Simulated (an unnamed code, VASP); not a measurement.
## InAs in two plane-wave programs

One calculation is typed for both programs; each brings its own data sets. How far apart do they land? The cell is taken from a series of runs on this material, whose earlier steps may have relaxed, scaled, displaced or heated it; both programs get it as it stands.

Main program and level: unnamed code; plane waves, with VASP 6.6.1 beside it; G0W0 gap at r2SCAN.

## (1) Starting point

The structure is cubic, space group F-43m (No. 216). Conventional cell: a = 6.036 Å, b = 6.036 Å, c = 6.036 Å, α = 90.00°, β = 90.00°, γ = 90.00°. In has 4 As at 2.61 Å nearest. Nearest to As lie 4 In at 2.61 Å. Farther neighbours are not listed.

## (2) VASP: G0W0 gap, r2SCAN

Quasiparticle shifts depend on high empty states and on the cores, so they are the hardest test of two PAW sets.

Lines of VASP's logs that name or quote its potential files are left out.

The run reads the wave functions of an earlier VASP run, which isn't shown here.

The input, INCAR:

```
SYSTEM = InAs
PREC = Accurate
ENCUT = 300
ISMEAR = 0
SIGMA = 0.01
LREAL = .FALSE.
METAGGA = R2SCAN
LASPH = .TRUE.
NBANDS = 664
ALGO = EVGW0
NELMGW = 1
ENCUTGW = 100
NOMEGA = 64
PRECFOCK = Fast
NBANDSGW = 24
LWAVE = .FALSE.
LCHARG = .FALSE.
```

The input, POSCAR:

```
InAs
1.0
    0.0000000000      3.0180000000      3.0180000000
    3.0180000000      0.0000000000      3.0180000000
    3.0180000000      3.0180000000      0.0000000000
In As
1 1
Direct
    0.0000000000      0.0000000000      0.0000000000
    0.2500000000      0.2500000000      0.2500000000
```

The input, KPOINTS:

```
Automatic mesh
0
Gamma
4 4 4
0 0 0
```

PAW data sets: In_d_GW and As_GW (PBE family, release 64).

Started as:

```sh
> mpirun -np 8 vasp_std
```

Numbers of over 12 decimals in the logs are rounded to 6 here.

Log:

```text
[banner, memory and clock lines left out]
running    8 mpi-ranks, on    1 nodes
 distrk:  each k-point on    8 cores,    1 groups
 distr:  one band on    1 cores,    8 groups

 POSCAR found type information on POSCAR InAs
 POSCAR found :  2 types and       2 ions
|                                                                             |
|           W    W    AA    RRRRR   N    N  II  N    N   GGGG   !!!           |
|           W    W   A  A   R    R  NN   N  II  NN   N  G    G  !!!           |
|           W    W  A    A  R    R  N N  N  II  N N  N  G       !!!           |
|           W WW W  AAAAAA  RRRRR   N  N N  II  N  N N  G  GGG   !            |
|           WW  WW  A    A  R   R   N   NN  II  N   NN  G    G                |
|           W    W  A    A  R    R  N    N  II  N    N   GGGG   !!!           |
|                                                                             |
|     For optimal performance we recommend to set                             |
|       NCORE = 2 up to number-of-cores-per-socket                            |
|     NCORE specifies how many cores store one orbital (NPAR=cpu/NCORE).      |
|     This setting can greatly improve the performance of VASP for DFT.       |
|     The default, NCORE=1 might be grossly inefficient on modern             |
|     multi-core architectures or massively parallel machines. Do your [...]  |
|     Unfortunately you need to use the default for GW and RPA                |
|     calculations (for HF NCORE is supported but not extensively tested      |
|     yet).                                                                   |
|                                                                             |

|                                                                             |
|               ----> ADVICE to this user running VASP <----                  |
|                                                                             |
|     You enforced a specific xc type in the INCAR file but a different       |
|     [... a line on the potential file left out ...]
|     I HOPE YOU KNOW WHAT YOU ARE DOING!                                     |
|                                                                             |

|                                                                             |
|           W    W    AA    RRRRR   N    N  II  N    N   GGGG   !!!           |
|           W    W   A  A   R    R  NN   N  II  NN   N  G    G  !!!           |
|           W    W  A    A  R    R  N N  N  II  N N  N  G       !!!           |
|           W WW W  AAAAAA  RRRRR   N  N N  II  N  N N  G  GGG   !            |
|           WW  WW  A    A  R   R   N   NN  II  N   NN  G    G                |
|           W    W  A    A  R    R  N    N  II  N    N   GGGG   !!!           |
|                                                                             |
|     The default for ENCUTGWSOFT is different in this version of VASP.       |
|     please manually set ENCUTGWSOFT =100 in the INCAR file.                 |
|                                                                             |

 LDA part: xc-table for (None), standard interpolation
 found WAVECAR, reading the header
 POSCAR, INCAR and KPOINTS ok, starting setup
 FFT: planning ... GRIDC
 FFT: planning ... GRID_SOFT
 FFT: planning ... GRID
 reading WAVECAR
 the WAVECAR file was read successfully
 initial charge from wavefunction

 The Fermi energy was updated, please check that it is located mid-gap
 values below the HOMO (VB) or above the LUMO (CB) will cause erroneous energies
 E-fermi :   3.4739

 calculate exact exchange contribution
 the WAVEDER file was read successfully
|                                                                             |
|           W    W    AA    RRRRR   N    N  II  N    N   GGGG   !!!           |
|           W    W   A  A   R    R  NN   N  II  NN   N  G    G  !!!           |
|           W    W  A    A  R    R  N N  N  II  N N  N  G       !!!           |
|           W WW W  AAAAAA  RRRRR   N  N N  II  N  N N  G  GGG   !            |
|           WW  WW  A    A  R   R   N   NN  II  N   NN  G    G                |
|           W    W  A    A  R    R  N    N  II  N    N   GGGG   !!!           |
|                                                                             |
|     Automatic setting of frequency mesh for GW failed. Frequency mesh       |
|     properly not suitable for determining QP energies. Consider             |
|     increasing number of kpoints.                                           |
|                                                                             |

energies w=
    0.000    0.000    0.196    0.000    0.392    0.000    0.586    0.000
    0.780    0.000    0.971    0.000    1.161    0.000    1.348    0.000
    1.533    0.000    1.716    0.000    1.895    0.000    2.073    0.000
    2.247    0.000    2.420    0.000    2.590    0.000    2.759    0.000
    2.925    0.000    3.091    0.000    3.255    0.000    3.419    0.000
    3.582    0.000    3.745    0.000    3.908    0.000    4.073    0.000
    4.238    0.000    4.405    0.000    4.573    0.000    4.746    0.000
    4.920    0.000    5.101    0.000    5.283    0.000    5.473    0.000
    5.667    0.000    5.870    0.000    6.081    0.000    6.298    0.000
    6.532    0.000    6.774    0.000    7.029    0.000    7.303    0.000
    7.596    0.000    7.910    0.000    8.248    0.000    8.615    0.000
    9.015    0.000    9.453    0.000    9.944    0.000   10.487    0.000
   11.102    0.000   11.798    0.000   12.594    0.000   13.523    0.000
   14.612    0.000   15.913    0.000   17.490    0.000   19.450    0.000
   21.941    0.000   25.215    0.000   29.707    0.000   36.236    0.000
   46.571    0.000   65.364    0.000  110.021    0.000  349.979    0.000
 responsefunction array rank=     144
 LDA part: xc-table for (None), standard interpolation

 allocating   8 responsefunctions rank=   144
 shmem allocating  64 responsefunctions rank=   144
 response function shared by NCSHMEM nodes    1
 Doing            8  frequencies on each core in blocks of           64
NQ=   1    0.0000    0.0000    0.0000,
|.........|.........|.........|.........|.........|.........|.........|.........
 performed        981000 updates of chi_q(r,r)
 total number of BLAS operations        147.42 Gflops
NQ=   2    0.2500    0.0000    0.0000,
|.........|.........|.........|.........|.........|.........|.........|.........
 performed       2833000 updates of chi_q(r,r)
 total number of BLAS operations        405.62 Gflops
NQ=   3    0.5000    0.0000    0.0000,
|.........|.........|.........|.........|.........|.........|.........|.........
 performed       4435000 updates of chi_q(r,r)
 total number of BLAS operations        590.20 Gflops
NQ=   4    0.2500    0.2500    0.0000,
|.........|.........|.........|.........|.........|.........|.........|.........
 performed       6287000 updates of chi_q(r,r)
 total number of BLAS operations        821.82 Gflops
NQ=   5    0.5000    0.2500    0.0000,
|.........|.........|.........|.........|.........|.........|.........|.........
 performed       8823000 updates of chi_q(r,r)
 total number of BLAS operations       1133.82 Gflops
NQ=   6   -0.2500    0.2500    0.0000,
|.........|.........|.........|.........|.........|.........|.........|.........
 performed      11109000 updates of chi_q(r,r)
 total number of BLAS operations       1419.61 Gflops
NQ=   7    0.5000    0.5000    0.0000,
|.........|.........|.........|.........|.........|.........|.........|.........
 performed      12524000 updates of chi_q(r,r)
 total number of BLAS operations       1571.96 Gflops
NQ=   8   -0.2500    0.5000    0.2500,
|.........|.........|.........|.........|.........|.........|.........|.........
 performed      14316000 updates of chi_q(r,r)
 total number of BLAS operations       1764.87 Gflops
 resolving degeneracies of screened two electron integrals

 calculate QP shifts <psi_nk| G(iteration)W_0 |psi_nk>: iteration 1
 entering main loop
```

From OUTCAR (step 2):

```text
ion  position               nearest neighbor table
   1  0.000  0.000  0.000-   2 2.61   2 2.61   2 2.61   2 2.61
   2  0.250  0.250  0.250-   1 2.61   1 2.61   1 2.61   1 2.61

  LATTYP: Found a face centered cubic cell.
 ALAT       =     6.0360000000

 Subroutine GETGRP returns: Found 24 space group operations
 (whereof 24 operations were pure point group operations)

The static configuration has the point symmetry T_d .

 Found      8 irreducible k-points:

   k-points           NKPTS =      8   k-points in BZ     NKDIM =     64   number of bands    NBANDS=    664

   dimension x,y,z NGX =    24 NGY =   24 NGZ =   24
   dimension x,y,z NGXF=    48 NGYF=   48 NGZF=   48

   ENCUT  =  300.0 eV  22.05 Ry    4.70 a.u.   6.03  6.03  6.03*2*pi/ulx,y,z

   NELECT =      18.0000    total number of electrons

  energy-cutoff  :      300.00
  volume of cell :       54.98
      direct lattice vectors                 reciprocal lattice vectors
     0.000000000  3.018000000  3.018000000    -0.165672631  0.165672631  0.165672631
     3.018000000  0.000000000  3.018000000     0.165672631 -0.165672631  0.165672631
     3.018000000  3.018000000  0.000000000     0.165672631  0.165672631 -0.165672631

 k-points in reciprocal lattice and weights: Automatic mesh
   0.00000000  0.00000000  0.00000000       0.016
   0.25000000  0.00000000  0.00000000       0.125
   0.50000000  0.00000000  0.00000000       0.062
   0.25000000  0.25000000  0.00000000       0.094
   0.50000000  0.25000000  0.00000000       0.375
  -0.25000000  0.25000000  0.00000000       0.188
   0.50000000  0.50000000  0.00000000       0.047
  -0.25000000  0.50000000  0.25000000       0.094

 E-fermi :   3.4739

 QP shifts <psi_nk| G(iteration)W_0 |psi_nk>: iteration 1
 for sc-GW calculations column KS-energies equals QP-energies in previous step
 and V_xc(KS)=  KS-energies - (<T + V_ion + V_H > + <T+V_H+V_ion>^1  + <V_x>^1)
 k-point   1 :       0.0000    0.0000    0.0000
  band No.  KS-energies  QP-energies   sigma(KS)   V_xc(KS)     V^pw_x(r,r')   Z            occupation Imag(sigma)
    ...
      6      -8.9819      -8.8771     -11.6650     -11.8366     -17.7879       0.6105       2.0000       0.8123
      7       3.3537       3.1670     -12.1262     -11.8798     -13.3675       0.7575       2.0000       0.1088
      8       3.3537       3.1670     -12.1262     -11.8798     -13.3675       0.7575       2.0000       0.1088
      9       3.3537       3.1670     -12.1262     -11.8798     -13.3675       0.7575       2.0000       0.1088
     10       3.5941       3.6348     -10.4881     -10.5410      -6.7396       0.7714       0.0000       0.0175
     11       7.5975       7.4653      -9.6088      -9.4350      -5.2232       0.7611       0.0000      -0.0148
     12       7.5975       7.4653      -9.6088      -9.4350      -5.2232       0.7611       0.0000      -0.0148
     13       7.5975       7.4653      -9.6088      -9.4350      -5.2232       0.7611       0.0000      -0.0148
    ...

 k-point   2 :       0.2500    0.0000    0.0000
  band No.  KS-energies  QP-energies   sigma(KS)   V_xc(KS)     V^pw_x(r,r')   Z            occupation Imag(sigma)
    ...
      6      -8.3396      -8.2846     -12.0584     -12.1429     -17.9192       0.6511       2.0000       0.8218
      7      -0.3799      -0.6822     -11.4732     -11.0586     -13.5020       0.7290       2.0000       0.1644
      8       2.7616       2.5302     -11.8894     -11.5835     -13.2323       0.7568       2.0000       0.1094
      9       2.7616       2.5302     -11.8894     -11.5835     -13.2323       0.7568       2.0000       0.1094
     10       4.9516       4.9321     -10.0576     -10.0322      -6.1406       0.7687       0.0000       0.0096
     11       8.3344       8.2191      -9.6278      -9.4753      -5.0864       0.7559       0.0000      -0.0306
     12       8.3344       8.2191      -9.6278      -9.4753      -5.0864       0.7559       0.0000      -0.0306
     13       8.9372       8.8353      -9.6997      -9.5636      -5.0639       0.7479       0.0000      -0.0529
    ...

 k-point   3 :       0.5000    0.0000    0.0000
  band No.  KS-energies  QP-energies   sigma(KS)   V_xc(KS)     V^pw_x(r,r')   Z            occupation Imag(sigma)
    ...
      6      -7.4176      -7.3705     -12.5983     -12.6685     -18.1443       0.6704       2.0000       0.7600
      7      -2.5765      -2.9184     -10.9881     -10.5009     -14.0332       0.7018       2.0000       0.2907
      8       2.3247       2.0669     -11.7898     -11.4473     -13.2758       0.7527       2.0000       0.1115
      9       2.3247       2.0669     -11.7898     -11.4473     -13.2758       0.7527       2.0000       0.1115
     10       4.6537       4.6092      -9.9069      -9.8491      -6.0089       0.7701       0.0000       0.0105
     11       8.3732       8.2317      -9.2356      -9.0488      -4.7305       0.7573       0.0000      -0.0377
     12       8.3732       8.2317      -9.2356      -9.0488      -4.7305       0.7573       0.0000      -0.0377
     13      10.6204      10.2512      -7.8776      -7.3840      -2.8192       0.7479       0.0000      -0.1450
    ...

 k-point   4 :       0.2500    0.2500    0.0000
  band No.  KS-energies  QP-energies   sigma(KS)   V_xc(KS)     V^pw_x(r,r')   Z            occupation Imag(sigma)
    ...
      6      -8.1282      -8.0728     -12.1178     -12.2014     -17.9082       0.6634       2.0000       0.8217
      7      -0.3454      -0.6259     -11.8176     -11.4329     -13.7707       0.7291       2.0000       0.1680
      8       1.8716       1.5890     -11.5014     -11.1238     -13.0462       0.7482       2.0000       0.1120
      9       1.8716       1.5890     -11.5014     -11.1238     -13.0462       0.7482       2.0000       0.1120
     10       5.8947       5.7244      -9.0226      -8.8021      -4.9766       0.7722       0.0000      -0.0100
     11       6.4818       6.4792      -9.9993      -9.9958      -5.8892       0.7603       0.0000      -0.0075
     12      10.0720       9.9652     -10.0849      -9.9404      -5.1208       0.7393       0.0000      -0.0743
     13      10.0720       9.9652     -10.0849      -9.9404      -5.1208       0.7393       0.0000      -0.0743
    ...

[... 4 further parts left out ...]
```

## Rerun on a finer frequency grid

Before these numbers are used, one warning in the log of VASP's run of step 2 needs an answer:

```text
 -----------------------------------------------------------------------------
|                                                                             |
|           W    W    AA    RRRRR   N    N  II  N    N   GGGG   !!!           |
|           W    W   A  A   R    R  NN   N  II  NN   N  G    G  !!!           |
|           W    W  A    A  R    R  N N  N  II  N N  N  G       !!!           |
|           W WW W  AAAAAA  RRRRR   N  N N  II  N  N N  G  GGG   !            |
|           WW  WW  A    A  R   R   N   NN  II  N   NN  G    G                |
|           W    W  A    A  R    R  N    N  II  N    N   GGGG   !!!           |
|                                                                             |
|     Automatic setting of frequency mesh for GW failed. Frequency mesh       |
|     properly not suitable for determining QP energies. Consider             |
|     increasing number of kpoints.                                           |
|                                                                             |
 -----------------------------------------------------------------------------
```

The input set NOMEGA = 64 and nothing else about the grid, which reaches 350 eV with a spacing of 0.54 eV near 10 eV. Its first step, 0.20 eV, is too large beside a starting gap of 0.24 eV. The warning suggests more k points, but the grid itself can be refined on the same mesh. Unless CSHIFT is set, fewer frequencies also mean a wider broadening of the response, and a wide broadening shifts the quasiparticle levels.

The cure is more frequencies, with the end of the grid's dense part (OMEGAMAX) set by hand. CSHIFT is fixed as well, or the broadening would change with every grid. After a fresh ground state and empty bands, the GW step runs with these changes:

```diff
-NOMEGA = 64
+NOMEGA = 384
+MAXMEM = 1400
+OMEGAMAX = 30
+CSHIFT = 0.2
```

MAXMEM only caps each rank's memory. Started by `mpirun -np 8 vasp_std`, it gives these band edges in OUTCAR:

```text
 k-point   1 :       0.0000    0.0000    0.0000
  band No.  KS-energies  QP-energies   sigma(KS)   V_xc(KS)     V^pw_x(r,r')   Z            occupation Imag(sigma)
    ...
      9       3.3537       3.1952     -12.0885     -11.8798     -13.3675       0.7590       2.0000       0.0323
     10       3.5941       3.6667     -10.4470     -10.5410      -6.7396       0.7725       0.0000      -0.0379
```

The series that tests it:

| run | NOMEGA | OMEGAMAX (eV) | CSHIFT (eV) | spacing near 10 eV (eV) | grid warning | gap (eV) |
| --- | --- | --- | --- | --- | --- | --- |
| first run | 64 | default | default | 0.54 | yes | 0.468 |
| the same again | 64 | default | default | 0.54 | yes | 0.468 |
| test | 192 | 30 | 0.4 | 0.12 | yes | 0.494 |
| test | 192 | 30 | 0.2 | 0.12 | yes | 0.473 |
| rerun | 384 | 30 | 0.2 | 0.09 | no | 0.472 |

Doubling the grid from 192 to 384 points moves the gap by 2 meV, and the warning is gone. Halving the broadening from 0.4 to 0.2 eV moves it by 21 meV. That leaves about 0.02 eV of doubt from the frequency integration. Differences are taken before rounding. The first run was on 8 MPI ranks of AMD EPYC 7R43 (Zen 3), shared host. The new runs used another build of VASP 6.6.1, on 8 MPI ranks of AMD EPYC (Zen 3) in a virtual machine, shared host.

The gap goes from 0.468 to 0.472 eV. So the coarse grid happened to matter little here, which only the rerun could show. Convergence in the bands, the response cutoff and the k mesh is a separate matter, which this test doesn't settle.

(Continued in part 2 of 2.)

[Lines on the potential files, build, host, timing and source positions are cut from VASP's logs without a mark.]

[Logs are printed without paths, hosts, clocks, repeated set-up lines and the standing remarks that a program may print on its own settings, such as how far it seeks lower states.]

[Hosts, paths, dates, database ids (printed as entryN), source tags and the programs' standing remarks are cut or masked in the printed files.]
